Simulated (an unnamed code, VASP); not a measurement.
# Cross-check of TiO2 between VASP and the unnamed code, part 3 of 3

One calculation is typed for both programs; each brings its own data sets. How far apart do they land? The cell is taken from a series of runs on this material, whose earlier steps may have relaxed, scaled, displaced or heated it; both programs get it as it stands.

VASP 6.6.1 and the unnamed code.

So far: The structure; the unnamed code: zone-centre phonons, PBE, pair 1; VASP: zone-centre phonons, PBE, pair 1; Side by side.

## Step 5: VASP: zone-centre phonons, PBE, pair 2

Level of this step: PBE, no spin polarisation; plane waves and PAW (Ti_sv, O) (VASP).

Second derivatives magnify differences that forces hide, and they need a tight electronic threshold.

The input, INCAR:

```
SYSTEM = TiO2
PREC = Accurate
ENCUT = 600
EDIFF = 1E-08
NELM = 120
ISMEAR = 0
SIGMA = 0.01
LREAL = .FALSE.
ALGO = Normal
GGA = PE
NBANDS = 18
LASPH = .TRUE.
LORBIT = 11
LWAVE = .FALSE.
LCHARG = .FALSE.
ISIF = 2
LDIPOL = .TRUE.
IDIPOL = 3
DIPOL = 0.5 0.5 0.353
LVHAR = .TRUE.
IBRION = 8
GGA_COMPAT = .FALSE.
EFERMI = MIDGAP
NELMDL = -8
KPAR = 2
```

The input, POSCAR:

```
TiO2
1.0
    3.0490582126      0.0000000000      0.0000000000
   -1.5245291063      2.6405618697      0.0000000000
    0.0000000000      0.0000000000     28.3080000000
Ti O
1 2
Direct
    0.0000000000      0.0000000000      0.3532570298
    0.3333333333      0.6666666667      0.3864726903
    0.6666666667      0.3333333333      0.3200413693
```

The input, KPOINTS:

```
Automatic mesh
0
Gamma
9 9 1
0 0 0
```

The projector-augmented-wave data sets are Ti_sv and O (PBE family, release 64).

On the command line:

```
$ mpirun -np 2 vasp_std
```

Numbers of over 12 decimals in the logs are rounded to 6 here.

Log:

```text
[... set-up lines as in an earlier step ...]
 entering main loop
       N       E                     dE             d eps       ncg     rms          rms(c)
DAV:   1     0.237713267646E+03    0.23771E+03   -0.12001E+04   528   0.116E+03
DAV:   2     0.461696693199E+01   -0.23310E+03   -0.22425E+03   586   0.296E+02
DAV:   3    -0.336075337179E+02   -0.38225E+02   -0.38082E+02   658   0.125E+02
DAV:   4    -0.351015556488E+02   -0.14940E+01   -0.14919E+01   588   0.240E+01
[...]
DAV:  29    -0.264704241487E+02   -0.60634E-07   -0.96932E-10   358   0.283E-04    0.138E-05
DAV:  30    -0.264704241664E+02   -0.17664E-07    0.21099E-12   316   0.112E-04    0.279E-05
DAV:  31    -0.264704241713E+02   -0.48999E-08    0.20340E-10   306   0.640E-05
   1 F= -.26470424E+02 E0= -.26470424E+02  d E =0.000000E+00
 Linear response reoptimize wavefunctions to high precision
DAV:   1    -0.264704241773E+02   -0.60218E-08    0.22849E-10   364   0.400E-05
DAV:   2    -0.264704241772E+02    0.29104E-10    0.26493E-10   304   0.144E-05
 Linear response DOF=           4
 Linear response progress:
[...]
RMM:  16    -0.361292020830E+00    0.57915E-07   -0.11255E-07  3715   0.174E-04    0.142E-05
RMM:  17    -0.361291994737E+00    0.26093E-07   -0.10585E-07  3685   0.110E-04    0.789E-06
RMM:  18    -0.361291993422E+00    0.13154E-08    0.82715E-09  3748   0.673E-05    0.269E-06
 first order change of Fermi-energy  -0.27778E+00
 force on displaced ion       2 direction 1 :  -6.473   0.003  -0.001
 Linear response progress:
  Degree of freedom:   4/  4
       N       E                     dE             d eps       ncg     rms          rms(c)
RMM:   1    -0.420329248197E+00   -0.42033E+00    0.75710E-02   907   0.469E+00
RMM:   2    -0.388776772866E+00    0.31552E-01   -0.19257E-02   846   0.103E+00    0.313E-01
RMM:   3    -0.389588049054E+00   -0.81128E-03   -0.80581E-03   853   0.533E-01    0.216E-01
RMM:   4    -0.389424452672E+00    0.16360E-03   -0.20485E-03   862   0.296E-01    0.961E-02
[...]
RMM:  27    -0.390355643997E+00   -0.92153E-08   -0.12029E-07   945   0.155E-05    0.176E-07
RMM:  28    -0.390355646633E+00   -0.26362E-08   -0.15953E-07   884   0.146E-05    0.104E-07
RMM:  29    -0.390355647957E+00   -0.13237E-08   -0.11880E-07   832   0.140E-05    0.745E-08
 first order change of Fermi-energy  -0.18425E+01
 force on displaced ion       2 direction 3 :  -0.000   0.000  -6.797
 Linear response finished
```

From OUTCAR (step 5):

```text
  Total       -1.7215389     -1.7215389      0.0088829     -0.0000000     -0.0000000     -0.0000000
  in kB      -12.1019730    -12.1019730      0.0624446     -0.0000000     -0.0000000     -0.0000000
  external PRESSURE =      -8.0471671 kB  Pullay stress =       0.0000000 kB

 POSITION                                       TOTAL-FORCE (eV/Angst)
 -----------------------------------------------------------------------------------
      0.00000      0.00000     10.00000        -0.000000     -0.000000      0.000000
     -0.00000      1.76037     10.94027         0.000000     -0.000000      0.049038
      1.52453      0.88019      9.05973        -0.000000      0.000000     -0.049038
 -----------------------------------------------------------------------------------
    total drift:                                0.000000      0.000000     -0.000039

[... 2 further parts left out ...]
```

## Step 6: unnamed code: zone-centre phonons, PBE, pair 2

The same cell, functional and mesh now go to the unnamed code, which takes its cutoff from its data sets.

The cell is taken from a series of runs on this material, whose earlier steps may have relaxed, scaled, displaced or heated it; both programs get it as it stands.

The input, input.yaml:

```yaml
crystal:
  lattice:
    - [3.0490582126, 0.0, 0.0]
    - [-1.5245291063, 2.6405618697, 0.0]
    - [0.0, 0.0, 28.308]
  atoms:
    - { symbol: Ti, position: [0.0, 0.0, 0.3532570298] }
    - { symbol: O, position: [0.3333333333, 0.6666666667, 0.3864726903] }
    - { symbol: O, position: [0.6666666667, 0.3333333333, 0.3200413693] }
  periodic: [true, true, false]
kpoints:
  mp_grid: { grid: [9, 9, 1] }
hamiltonian:
  xc: pbe
  pseudopotentials: { kind: paw, paw: { folder: soft_1 } }
scf:
  occupations: { method: fixed }
output:
  eigenvalues: true
phonons:
  method: dfpt
```

On the command line:

```
$ dft run input.yaml --threads 4 --pin off --max-ram 16384MiB --backend cpu --events-out ev --progress --plain --runs-dir out
```

Log:

```text
[...]
Crystal: 3 atoms, lattice volume = 227.914 Å³
Basis set: ecut = 420 eV, 4427 PW (Γ), exchange–correlation on 48×48×384 points (8 copies of the dense FFT grid, shifted against one another)
Bands: 16, of which v1, the nominal top of the filled ones, is band 12 counted from 1 (11 counted from 0)
Symmetry: 12 space group operations
[...]
k-point 2: bands = [... 8 lower, -11.1396, -9.9145, -9.0819, -8.2046, -5.1738, -4.8754, -4.1691, -2.3965]
  k-point 24: bands = [... 8 lower, -10.7421, -9.8793, -9.8197, -8.4019, -4.9724, -4.6418, -4.4673, -2.2818]
[...]
ASR residual: 9.903e-5 → 0.000e0 eV/Å²; symmetrization residual: 8.136e-6 eV/Å²
[...]
ASR residual per site (eV/Å²): 4.36e-5 9.56e-5 9.90e-5
  Γ frequencies (cm⁻¹): -109.14 -109.14 0.00 0.00 0.00 467.82 467.82 558.35 590.98
[...]
[key lines of the parts left out:]
SCF converged after 16 iterations
Free energy (F): -3638.288401 eV
Fermi energy:    -8.162746 eV
```

Wall time 19 s (4 threads of Arm Neoverse V1, shared host); peak memory 0.78 GiB.

## Step 7: Differences

Compared:

```tsv
quantity	unnamed code	VASP	difference
frequency 1 of the sorted lists (cm⁻¹)	-109.1	-379.7	+270.6
```

That frequency is where the two lists differ most. Here are all the zone-centre modes by rising frequency (cm⁻¹; imaginary ones negative). Three are rigid translations and should lie at zero:

```tsv
program	modes
unnamed code	-109.1, -109.1, 0.0, 0.0, 0.0, 467.8, 467.8, 558.4, 591.0
VASP	-379.7, -80.5, -80.5, 2.7, 2.7, 472.9, 472.9, 559.6, 632.1
```

Not compared: the zone-centre modes one by one (VASP has an acoustic mode far from zero). Where the cell holds vacuum, a pressure given here is an average over it and none of the material.

## Step 8: VASP: zone-centre phonons, PBE, pair 3

Second derivatives magnify differences that forces hide, and they need a tight electronic threshold.

INCAR is that of step 5.

The input, POSCAR:

```
TiO2
1.0
    3.1088436678      0.0000000000      0.0000000000
   -1.5544218339      2.5887861468      0.0000000000
    0.0000000000      0.0000000000     28.3080000000
Ti O
1 2
Direct
    0.0000000000      0.0000000000      0.3532570298
    0.3335183834      0.6670367667      0.3864941794
    0.6664816166      0.3329632333      0.3200198802
```

KPOINTS is that of step 5.

On the command line:

```
$ mpirun -np 2 vasp_std
```

Log:

```text
[... set-up lines as in an earlier step ...]
 entering main loop
       N       E                     dE             d eps       ncg     rms          rms(c)
DAV:   1     0.237105647758E+03    0.23711E+03   -0.12112E+04  1100   0.117E+03
DAV:   2     0.416937492099E+01   -0.23294E+03   -0.22399E+03  1238   0.297E+02
DAV:   3    -0.335843305628E+02   -0.37754E+02   -0.37612E+02  1386   0.124E+02
DAV:   4    -0.350753845400E+02   -0.14911E+01   -0.14888E+01  1286   0.242E+01
[...]
DAV:  30    -0.264500060569E+02   -0.29404E-07    0.79168E-14   662   0.106E-04    0.211E-05
DAV:  31    -0.264500060680E+02   -0.11038E-07    0.14538E-10   678   0.694E-05    0.111E-05
DAV:  32    -0.264500060730E+02   -0.50254E-08    0.21278E-10   606   0.338E-05
   1 F= -.26450006E+02 E0= -.26450006E+02  d E =0.000000E+00
 Linear response reoptimize wavefunctions to high precision
DAV:   1    -0.264500060771E+02   -0.40895E-08    0.21915E-10   664   0.290E-05
DAV:   2    -0.264500060771E+02   -0.30923E-10    0.22662E-10   624   0.115E-05
 Linear response DOF=           6
 Linear response progress:
[...]
RMM:  19    -0.361551128128E+00    0.19547E-07   -0.61365E-08  2150   0.638E-05    0.435E-06
RMM:  20    -0.361551139800E+00   -0.11672E-07   -0.28468E-08  2325   0.404E-05    0.867E-07
RMM:  21    -0.361551136644E+00    0.31563E-08    0.11756E-09  2168   0.273E-05    0.974E-07
 first order change of Fermi-energy  -0.19135E+00
 force on displaced ion       2 direction 2 :  -0.000  -7.079  -0.908
 Linear response progress:
  Degree of freedom:   6/  6
       N       E                     dE             d eps       ncg     rms          rms(c)
RMM:   1    -0.422917830487E+00   -0.42292E+00    0.55063E-02  1906   0.470E+00
RMM:   2    -0.389119063826E+00    0.33799E-01   -0.20018E-02  1774   0.106E+00    0.313E-01
RMM:   3    -0.389961034132E+00   -0.84197E-03   -0.80074E-03  1788   0.533E-01    0.216E-01
RMM:   4    -0.389801384121E+00    0.15965E-03   -0.20208E-03  1794   0.296E-01    0.965E-02
[...]
RMM:  25    -0.390743816098E+00   -0.26131E-07    0.87064E-09  2248   0.189E-05    0.409E-07
RMM:  26    -0.390743842614E+00   -0.26516E-07   -0.19973E-08  2117   0.150E-05    0.437E-07
RMM:  27    -0.390743851017E+00   -0.84031E-08    0.28310E-09  2108   0.129E-05    0.183E-07
 first order change of Fermi-energy  -0.18479E+01
 force on displaced ion       2 direction 3 :  -0.000  -1.053  -6.775
 Linear response finished
```

Hardware: 2 MPI ranks of AMD EPYC 9R05 (Zen 5), shared host.

From OUTCAR (step 8):

```text
  Total       -2.7242310     -0.5792055      0.0090838      0.0000000      0.0181122      0.0000000
  in kB      -19.1580040     -4.0732304      0.0638815      0.0000000      0.1273729      0.0000000
  external PRESSURE =      -7.7224510 kB  Pullay stress =       0.0000000 kB

 POSITION                                       TOTAL-FORCE (eV/Angst)
 -----------------------------------------------------------------------------------
      0.00000      0.00000     10.00000         0.000000      0.000000      0.000000
      0.00000      1.72682     10.94088         0.000000      0.009639      0.049247
      1.55442      0.86197      9.05912        -0.000000     -0.009639     -0.049247
 -----------------------------------------------------------------------------------
    total drift:                               -0.000001     -0.000001     -0.000033

[... 1 part as in an earlier step ...]

[... 1 further part left out ...]
```

## Step 9: unnamed code: zone-centre phonons, PBE, pair 3

The same cell, functional and mesh now go to the unnamed code, which takes its cutoff from its data sets.

The cell is taken from a series of runs on this material, whose earlier steps may have relaxed, scaled, displaced or heated it; both programs get it as it stands.

input.yaml, the sections that differ from step 6:

```yaml
crystal:
  lattice:
    - [3.1088436678, 0.0, 0.0]
    - [-1.5544218339, 2.5887861468, 0.0]
    - [0.0, 0.0, 28.308]
  atoms:
    - { symbol: Ti, position: [0.0, 0.0, 0.3532570298] }
    - { symbol: O, position: [0.3335183834, 0.6670367667, 0.3864941794] }
    - { symbol: O, position: [0.6664816166, 0.3329632333, 0.3200198802] }
  periodic: [true, true, false]
# kpoints, hamiltonian, scf, output, phonons: as in step 6
```

On the command line:

```
$ dft run input.yaml --threads 4 --pin off --max-ram 16384MiB --backend cpu --events-out ev --progress --plain --runs-dir out
```

Log:

```text
[...]
Crystal: 3 atoms, lattice volume = 227.827 Å³
Basis set: ecut = 420 eV, 4387 PW (Γ), exchange–correlation on 48×48×384 points (8 copies of the dense FFT grid, shifted against one another)
Bands: 16, of which v1, the nominal top of the filled ones, is band 12 counted from 1 (11 counted from 0)
Symmetry: 4 space group operations
[...]
k-point 2: bands = [... 8 lower, -11.1005, -9.8931, -9.2270, -8.1725, -5.1500, -4.8566, -4.1619, -2.2800]
  k-point 24: bands = [... 8 lower, -10.7216, -9.9096, -9.7476, -8.3642, -4.9346, -4.7972, -4.4163, -2.5327]
[...]
ASR residual: 5.907e-5 → 0.000e0 eV/Å²; symmetrization residual: 3.633e-6 eV/Å²
[...]
ASR residual per site (eV/Å²): 5.91e-5 3.36e-5 3.35e-5
  Γ frequencies (cm⁻¹): -157.89 -41.09 0.00 0.00 0.00 452.99 481.07 559.81 593.61
[...]
[key lines of the parts left out:]
SCF converged after 16 iterations
Free energy (F): -3638.268217 eV
Fermi energy:    -8.153844 eV
```

It took 27 s on 4 threads of Arm Neoverse V1, shared host; peak memory 0.78 GiB.

## Step 10: Side by side

Both answers:

```tsv
quantity	unnamed code	VASP	difference
frequency 1 of the sorted lists (cm⁻¹)	-157.9	-383.5	+225.6
```

That frequency is where the two lists differ most. Here are all the zone-centre modes by rising frequency (cm⁻¹; imaginary ones negative). Three are rigid translations and should lie at zero:

```tsv
program	modes
unnamed code	-157.9, -41.1, 0.0, 0.0, 0.0, 453.0, 481.1, 559.8, 593.6
VASP	-383.5, -143.4, -0.9, 0.5, 89.1, 456.2, 484.6, 560.8, 633.4
```

Not compared: the zone-centre modes one by one (VASP has an acoustic mode far from zero). Where the cell holds vacuum, a pressure given here is an average over it and none of the material.

## Step 11: Results

```
difference in frequency 1 of the sorted lists (zone-centre phonons, PBE, pair 1) : 259 cm⁻¹
difference in frequency 1 of the sorted lists (zone-centre phonons, PBE, pair 2) : 271 cm⁻¹
difference in frequency 1 of the sorted lists (zone-centre phonons, PBE, pair 3) : 226 cm⁻¹
```

What this shows: The difference in frequency 1 of the sorted lists is 259 cm⁻¹ (zone-centre phonons, PBE, pair 1). What causes the difference of the zone-centre phonons, PBE, pair 1 pair stays open here. What causes the difference of the zone-centre phonons, PBE, pair 2 pair stays open here. What causes the difference of the zone-centre phonons, PBE, pair 3 pair stays open here. 2 further pairs of this series are not shown here. Such differences can come from data sets, numerical settings and the points named under the comparisons, not from the functional's error against experiment.

## Rerun: the dipole correction in a response run

Step 3, named below, is in an earlier part.

The input of VASP's phonon run in step 5 combines linear response (IBRION = 8) with the dipole correction (LDIPOL). VASP doesn't warn of that, but in this version the combination can spoil the modes that move atoms along the normal. The modes show it: a free slab can be moved in any direction at no cost, so three of them must be zero, yet only two lie within 10 cm⁻¹ of zero.

The rerun leaves the dipole correction out. Changes to INCAR:

```diff
-LDIPOL = .TRUE.
-IDIPOL = 3
-DIPOL = 0.5 0.5 0.353
-LVHAR = .TRUE.
```

Before and after:

| run | LDIPOL |
| --- | --- |
| first run | on |
| rerun | off |
| finite displacements | on |

The modes in cm⁻¹, with imaginary ones negative and each column sorted, so that a row need not be the same vibration throughout:

| no. | first run | rerun | finite displacements | unnamed code, unchanged |
| --- | --- | --- | --- | --- |
| 1 | -379.7 | -80.5 | -80.2 | -109.1 |
| 2 | -80.5 | -80.5 | -80.2 | -109.1 |
| 3 | -80.5 | -0.2 | -0.1 | 0.0 |
| 4 | 2.7 | 2.7 | 0.7 | 0.0 |
| 5 | 2.7 | 2.7 | 0.7 | 0.0 |
| 6 | 472.9 | 473.0 | 471.9 | 467.8 |
| 7 | 472.9 | 473.0 | 471.9 | 467.8 |
| 8 | 559.6 | 558.3 | 558.5 | 558.4 |
| 9 | 632.1 | 588.5 | 591.7 | 591.0 |

Finite displacements (IBRION = 6) are an independent check, and do work with the dipole correction. Row by row, the rerun and that check differ by at most 3.3 cm⁻¹. Differences are taken before rounding. The first run was on 2 MPI ranks of AMD EPYC 9R05 (Zen 5), shared host. The new runs used another build of VASP 6.6.1, on 2 MPI ranks of AMD EPYC (Zen 3) in a virtual machine, shared host.

Other runs of this study shared this setting, and were rerun too (modes are numbered from the lowest):

| run | quantity | first | rerun |
| --- | --- | --- | --- |
| PBE phonon run, first cell vector 2.989 Å (step 3) | mode 1 (cm⁻¹) | -382.0 | -101.7 |
|  | mode 2 (cm⁻¹) | -87.7 | -0.2 |
| PBE phonon run, first cell vector 3.109 Å (step 8) | mode 1 (cm⁻¹) | -383.5 | -143.5 |
|  | mode 2 (cm⁻¹) | -143.4 | -0.6 |

Row by row, the first run and the rerun differ most at no. 1 (-379.7 against -80.5 cm⁻¹), no. 3 (-80.5 against -0.2 cm⁻¹) and no. 9 (632.1 against 588.5 cm⁻¹). Row by row, the rerun and the unnamed code differ most at no. 1 (-80.5 against -109.1 cm⁻¹) and no. 2 (-80.5 against -109.1 cm⁻¹). These values supersede the first ones. Other numbers and conclusions above still rest on the first settings, and may be off too.

[Lines on the potential files, build, host, timing and source positions are cut from VASP's logs without a mark.]

[Logs are printed without paths, hosts, clocks, repeated set-up lines and the standing remarks that a program may print on its own settings, such as how far it seeks lower states.]

[Hosts, paths, dates, database ids (printed as entryN), source tags and the programs' standing remarks are cut or masked in the printed files.]

[VASP runs that did not converge can be left out without a line of their own.]
